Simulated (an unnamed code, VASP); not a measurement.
# Cross-check of EuDy between VASP and the unnamed code

Aim: how closely do two programs agree when they are given the same cell, functional and k mesh? The cell is invented: As first built, before any earlier steps moved the atoms or strained the cell (in the runner's words): it takes the DyHg structure with some of its atoms replaced by other elements, volume scaled by an estimate. It may not be a known or stable phase. The cell is taken from a series of runs on this material, whose earlier steps may have relaxed, scaled, displaced or heated it; both programs get it as it stands. Valence electrons are named where the data sets of a main pair hold unlike numbers.

Calculated with the unnamed code; plane waves, with VASP 6.6.1 beside it; PBE with D4.

In doubt: a part-filled 4f shell, where there is one, can sit in one of many states, so energies may not be the lowest and differences between runs may mislead; derivatives with an open 4f shell can jump between states, which bears on forces and vibrations.

## 1. The structure

It takes space group Pm-3m (No. 221, cubic). Conventional cell: a = 4.042 Å, b = 4.042 Å, c = 4.042 Å, α = 90.00°, β = 90.00°, γ = 90.00°. Dy has 8 Eu at 3.50 Å nearest. Nearest to Eu lie 8 Dy at 3.50 Å. As first built, before any earlier steps moved the atoms or strained the cell (in the runner's words): sites of the DyHg structure (space group 221) filled with other elements, volume scaled by an estimate. Farther neighbours are not listed.

## 2. The unnamed code: single point, PBE with D4

The unnamed code runs on its default PAW (the set named soft_2) files.

With cell and atoms fixed, the geometry can't cause a difference; cores, projectors, grids and the points listed under the comparison can.

Contents of input.yaml:

```yaml
crystal:
  lattice:
    - [4.0416383952, 0.0, 0.0]
    - [0.0, 4.0416383952, 0.0]
    - [0.0, 0.0, 4.0416383952]
  atoms:
    - { symbol: Dy, position: [0.0, 0.0, 0.0], spin: 4.535 }
    - { symbol: Eu, position: [0.5, 0.5, 0.5], spin: -6.572 }
hamiltonian:
  xc: pbe
  pseudopotentials: { kind: paw }
  dispersion: d4
magnetization:
  spin_polarized: true
kpoints:
  mp_grid: { grid: [6, 6, 6] }
scf:
  occupations: { method: fermi_dirac, width: 0.05 }
  n_extra_bands: 11
output:
  forces: true
  stress: true
  eigenvalues: true
```

Command:

```bash
> dft run input.yaml --threads 2 --pin off --max-ram 4608MiB --backend cpu --events-out ev --progress --plain --runs-dir out
```

Numbers of over 12 decimals in the logs are rounded to 6 here.

Output:

```text
scf.n_extra_bands = 11 over 19 filled bands (N_el = 37.0): the run solves 30 bands
Engine: dft, aarch64-unknown-linux-gnu
Pseudopotentials: kind: paw
Pseudopotential: Dy, paw, valence charge 20, recommended cutoff 420 eV (normal), Dy.paw
Pseudopotential: Eu, paw, valence charge 17, recommended cutoff 420 eV (normal), Eu.paw
Functional definition: PBE
  parameter kappa = 0.804
  parameter beta = 0.066725
  exchange = pbe_x(kappa = kappa, mu = beta*pi^2/3)
  correlation = pbe_c(beta = beta)
Crystal: 2 atoms, lattice volume = 66.020 Å³
Basis set: ecut = 420 eV, 1309 PW (Γ), exchange–correlation on 60×60×60 points (8 copies of the dense FFT grid, shifted against one another)
Bands: 30, of which v1, the nominal top of the filled ones, is band 19 counted from 1 (18 counted from 0)
Symmetry: 48 space group operations
Space group: Pm-3m (ITA 221), of the structure as read, at distance tolerance 4.0e-5 Å
Magnetic group: BNS 221.92 (UNI 1594), of the structure as read, at distance tolerance 4.0e-5 Å
k-points: 20 of 216
Non-local potential: Dy, projectors of the file, l = 0: 3, l = 1: 2, l = 2: 2, l = 3: 3
Non-local potential: Eu, projectors of the file, l = 0: 3, l = 1: 2, l = 2: 2, l = 3: 3
PAW form: soft (Blöchl's): semilocal exchange-correlation on the pseudo side does not see the compensation charge
PAW one-centre angular grid: Dy, 590 points (default); XC on 64 Gauss nodes
PAW one-centre angular grid: Eu, 590 points (default); XC on 64 Gauss nodes
Initial density: superposition of atomic densities (chi_scale 0.1, normalization cell)
Starting moments: Σ|m| = 11.107 μB on 2 of 2 sites
Initial wavefunctions: pseudopotential atomic-orbital guess
Functional: x = pbe(κ = 0.804, μ = 0.219515), c = pbe(β = 0.066725)
SCF iter   1: F=—  HF=-19372.577166 eV  |F-HF|=—  |Δ(HF+E_count)|=         —  Δρ=1.14e-1 (↑1.67e-2 ↓1.14e-1)  dr2=9.39e0  dr2_m=1.63e0  M=-1.663 μB ∫|m|=10.652 μB  β_m=0.30  ethr=3.10e-3  ⟨swp⟩=5.1  Hψ=4245  notcnv=0
Mixer restart at iter 1: flushing history
preconditioner: auto → Kerker (q_TF=auto, 2.477 Å⁻¹)  [metal: Δε(μ)=0.007 eV  Ē_g=10.989 eV  σ=0.050 eV  W_gap=0.03  n_scr=18 (ndim 8)  ℏωp=26.3 eV  f_vac=0.000  D(μ)=7.11/eV (n_scr^D=92)]
spin=Collinear: Kerker preconditioning applied to the charge; magnetization (m = ρ↑ − ρ↓) channel mixes plain (no charge-response kernel on spin).
SCF iter   2: F=—  HF=-19371.369087 eV  |F-HF|=—  |Δ(HF+E_count)|=    1.21e0  Δρ=1.02e-1 (↑1.37e-2 ↓1.02e-1)  dr2=7.34e0  dr2_m=1.31e0  M=-1.618 μB ∫|m|=10.601 μB  β_m=0.48  ethr=3.10e-3  ⟨swp⟩=4.0  Hψ=3143  notcnv=0  defer=65
SCF iter   3: F=—  HF=-19361.412029 eV  |F-HF|=—  |Δ(HF+E_count)|=    9.96e0  Δρ=7.01e-2 (↑9.44e-3 ↓7.01e-2)  dr2=2.51e0  dr2_m=6.39e-1  M=-1.288 μB ∫|m|=10.466 μB  β_m=0.60  ethr=3.10e-3  ⟨swp⟩=4.5  Hψ=3655  notcnv=0  defer=62
SCF iter   4: F=—  HF=-19334.888468 eV  |F-HF|=—  |Δ(HF+E_count)|=    2.65e1  Δρ=8.65e-2 (↑1.35e-2 ↓8.65e-2)  dr2=8.88e0  dr2_m=1.00e0  M=-1.796 μB ∫|m|=11.172 μB  β_m=0.61  ethr=3.10e-3  ⟨swp⟩=4.2  Hψ=4189  notcnv=0  defer=65  recentre
SCF iter   5: F=—  HF=-19356.717211 eV  |F-HF|=—  |Δ(HF+E_count)|=    2.18e1  Δρ=1.62e-2 (↑4.44e-3 ↓1.62e-2)  dr2=2.56e-1  dr2_m=3.03e-2  M=-1.690 μB ∫|m|=10.872 μB  β_m=0.79  ethr=3.10e-3  ⟨swp⟩=4.1  Hψ=3694  notcnv=0  defer=73
SCF iter   6: F=—  HF=-19358.446445 eV  |F-HF|=—  |Δ(HF+E_count)|=    1.73e0  Δρ=8.11e-3 (↑3.36e-3 ↓8.11e-3)  dr2=5.43e-2  dr2_m=9.16e-3  M=-1.976 μB ∫|m|=11.151 μB  β_m=0.89  ethr=6.93e-4  ⟨swp⟩=3.1  Hψ=2618  notcnv=0  defer=66
SCF iter   7: F=—  HF=-19360.653637 eV  |F-HF|=—  |Δ(HF+E_count)|=    2.21e0  Δρ=8.73e-2 (↑5.75e-3 ↓8.73e-2)  dr2=3.59e0  dr2_m=1.19e0  M=-2.526 μB ∫|m|=11.718 μB  β_m=0.62  ethr=1.47e-4  ⟨swp⟩=3.2  Hψ=3222  notcnv=0  defer=71  recentre
SCF iter   8: F=—  HF=-19354.168355 eV  |F-HF|=—  |Δ(HF+E_count)|=    6.49e0  Δρ=7.14e-2 (↑5.43e-3 ↓7.14e-2)  dr2=2.38e0  dr2_m=7.85e-1  M=-2.302 μB ∫|m|=11.541 μB  β_m=0.29  ethr=1.47e-4  ⟨swp⟩=4.5  Hψ=4270  notcnv=0  defer=78
SCF iter   9: F=—  HF=-19349.637250 eV  |F-HF|=—  |Δ(HF+E_count)|=    4.53e0  Δρ=6.93e-2 (↑6.17e-3 ↓6.93e-2)  dr2=2.36e0  dr2_m=7.35e-1  M=-2.167 μB ∫|m|=11.440 μB  β_m=0.27  ethr=1.47e-4  ⟨swp⟩=3.9  Hψ=3735  notcnv=0  defer=72
[...]
SCF iter  24: F=—  HF=-19372.160266 eV  |F-HF|=—  |Δ(HF+E_count)|=   6.62e-4  Δρ=6.39e-4 (↑1.19e-4 ↓6.39e-4)  dr2=2.87e-4  dr2_m=5.47e-5  M=-2.435 μB ∫|m|=11.630 μB  β_m=0.95  ethr=2.46e-6  ⟨swp⟩=2.9  Hψ=3057  notcnv=0  defer=103
SCF iter  25: F=—  HF=-19372.160428 eV  |F-HF|=—  |Δ(HF+E_count)|=   1.63e-4  Δρ=2.26e-4 (↑6.27e-5 ↓2.26e-4)  dr2=5.23e-5  dr2_m=7.47e-6  M=-2.442 μB ∫|m|=11.629 μB  β_m=0.94  ethr=7.75e-7  ⟨swp⟩=3.0  Hψ=2903  notcnv=0  defer=103
SCF iter  26: F=—  HF=-19372.160419 eV  |F-HF|=—  |Δ(HF+E_count)|=   8.79e-6  Δρ=9.67e-5 (↑2.21e-5 ↓9.67e-5)  dr2=6.76e-6  dr2_m=1.42e-6  M=-2.443 μB ∫|m|=11.630 μB  β_m=0.97  ethr=1.41e-7  ⟨swp⟩=2.3  Hψ=2112  notcnv=0  defer=103
SCF iter  27: F=—  HF=-19372.160423 eV  |F-HF|=—  |Δ(HF+E_count)|=   3.66e-6  Δρ=3.00e-5 (↑4.55e-6 ↓3.00e-5)  dr2=4.23e-7  dr2_m=1.25e-7  M=-2.444 μB ∫|m|=11.630 μB  β_m=0.98  ethr=1.83e-8  ⟨swp⟩=2.6  Hψ=2444  notcnv=0  defer=103
SCF iter  28: F=—  HF=-19372.160424 eV  |F-HF|=—  |Δ(HF+E_count)|=   1.08e-6  Δρ=3.20e-5 (↑1.15e-5 ↓3.20e-5)  dr2=7.67e-7  dr2_m=1.20e-7  M=-2.444 μB ∫|m|=11.630 μB  β_m=0.98  ethr=1.14e-9  ⟨swp⟩=3.0  Hψ=2732  notcnv=0  defer=103
SCF iter  29: F=—  HF=-19372.160425 eV  |F-HF|=—  |Δ(HF+E_count)|=   8.57e-7  Δρ=9.62e-6 (↑3.65e-6 ↓9.62e-6)  dr2=6.25e-8  dr2_m=1.21e-8  M=-2.444 μB ∫|m|=11.630 μB  β_m=0.99  ethr=1.14e-9  ⟨swp⟩=2.7  Hψ=2508  notcnv=0  defer=103
SCF iter  30: F=—  HF=-19372.160425 eV  |F-HF|=—  |Δ(HF+E_count)|=   3.80e-7  Δρ=4.80e-6 (↑1.88e-6 ↓4.80e-6)  dr2=1.60e-8  dr2_m=4.31e-9  M=-2.444 μB ∫|m|=11.630 μB  β_m=0.92  ethr=1.69e-10  ⟨swp⟩=2.8  Hψ=2682  notcnv=0  defer=103
SCF iter  31: F=—  HF=-19372.160425 eV  |F-HF|=—  |Δ(HF+E_count)|=   4.67e-8  Δρ=1.41e-6 (↑9.92e-7 ↓1.41e-6)  dr2=2.56e-9  dr2_m=3.52e-10  M=-2.444 μB ∫|m|=11.630 μB  β_m=0.96  ethr=4.32e-11  ⟨swp⟩=2.8  Hψ=2566  notcnv=0  defer=103
SCF iter  32: F=—  HF=-19372.160425 eV  |F-HF|=—  |Δ(HF+E_count)|=   6.39e-9  Δρ=1.27e-6 (↑3.55e-7 ↓1.27e-6)  dr2=1.44e-9  dr2_m=1.75e-10  M=-2.444 μB ∫|m|=11.630 μB  β_m=0.98  ethr=6.93e-12  ⟨swp⟩=3.1  Hψ=2733  notcnv=0  defer=103
SCF iter  33: F=-19372.160425 eV  HF=-19372.160425 eV  |F-HF|=6.18e-9  |Δ(HF+E_count)|=  5.68e-10  Δρ=3.22e-6 (↑2.85e-7 ↓3.22e-6)  dr2=5.89e-9  dr2_m=1.48e-9  M=-2.444 μB ∫|m|=11.630 μB  ethr=3.90e-12  ⟨swp⟩=8.2  Hψ=7190  notcnv=0
SCF 2 converged in 33 iterations: F = -19372.160425 eV  dr2 = 5.89e-9
WARN: this result may not be the lowest state: an order of the open f orbitals that the run's symmetry does not keep was read 10 meV under it, and no SCF in that order closed lower: a run with crystal.symmetry.detect: false, where this input can take that key, can end lower in a fresh run directory
SCF converged after 33 iterations
Magnetization: -2.4440 μB (17.2780 up, 19.7220 down)
Absolute magnetization: 11.6288 μB (∫|ρ↑−ρ↓|, with the PAW one-centre terms)
Spin contamination: 4.5955 ħ² per cell (⟨S²⟩ above its minimum at these occupations)
Per-site moments (μB) at R_I (Å): [(4.568883, 1.443817), (-6.824515, 1.443817)]
Free energy (F): -19372.160425 eV
Harris-Foulkes:  -19372.160425 eV  (|F-HF|=6.18e-9)
Internal energy: -19372.098107 eV  (E = F + TS)
E sigma→0 (E₀):  -19372.129266 eV
Entropy (-TS):   -0.062318 eV (-31.159 meV/atom)
Fermi energy:    11.925535 eV
--- Per-component energies (eV) ---
  E_band       = -7.102571
  E_kinetic    = 719.310273
  E_local      = -5452.613455  (includes V_loc(G=0)·N_el)
  E_nonlocal   = 1250.759600
  E_hartree    = 2224.619042
  E_xc         = -360.541231
  E_vxc        = -413.577443  (∫ρ·V_xc dr)
  E_paw        = -13299.245461  (= ΣΔE_a)
  E_vpaw       = -560.213221  (= ΣTr[D̂ρ^β])
  E_aug_tail   = -0.000004  (compensation charges beyond the density's cutoff)
  E_ewald      = -4453.911730
  E_disp       = -0.475143  (pairwise vdW)
  E_smearing   = -0.062318  (= −TS)
  E_closure    = 0.000000  (closes the sum)
  Σ components = -19372.160425   (vs F -19372.160425, Δ=0.00e0)
--- Forces (eV/Å), atoms counted from 1 ---
  atom   1  Dy    -0.00000000     0.00000000    -0.00000000
  atom   2  Eu     0.00000000    -0.00000000    -0.00000000
  max |Σ_I F_I| component: 3.22e-29 eV/Å
--- Stress (GPa, compression-positive) ---
        1.922555       0.000000       0.000000
        0.000000       1.922555       0.000000
        0.000000       0.000000       1.922555
  P = ⅓ Tr σ = 1.9226 GPa (19.226 kbar)
--- Band table (eV; the first three rows and the last of 48) ---
  k-point 0 ↑: bands = [... 15 lower, 9.3464, 10.7548, 10.7548, 14.4345, 14.4345, 14.4345, 15.9997, 15.9997, ... 7 higher]
  k-point 1 ↑: bands = [... 15 lower, 9.3531, 10.9819, 11.0256, 14.2829, 14.2834, 14.5760, 15.5139, 15.8854, ... 7 higher]
  k-point 2 ↑: bands = [... 15 lower, 9.3674, 11.2681, 11.6136, 14.1026, 14.1050, 14.2513, 14.9037, 15.3809, ... 7 higher]
  k-point 23 ↓: bands = [... 15 lower, 11.8293, 11.8293, 11.8293, 12.0863, 12.0863, 12.0863, 12.5284, 12.5284, ... 7 higher]
```

It took 38 s on 2 threads of Arm Neoverse V1, shared host; peak memory 0.42 GiB.

In the SCF lines HF is the Harris–Foulkes energy and dr2 the Hartree energy of the density residual, in eV; the loop may stop once dr2 is under the threshold and the program's other checks hold. Hψ counts applications of the Hamiltonian.

The run ends at a pressure of 1.92 GPa.

[end of part 1 of 2]

[Lines on the potential files, build, host, timing and source positions are cut from VASP's logs without a mark.]

[Logs are printed without paths, hosts, clocks, repeated set-up lines and the standing remarks that a program may print on its own settings, such as how far it seeks lower states.]

[Hosts, paths, dates, database ids (printed as entryN), source tags and the programs' standing remarks are cut or masked in the printed files.]

[VASP runs that did not converge can be left out without a line of their own.]
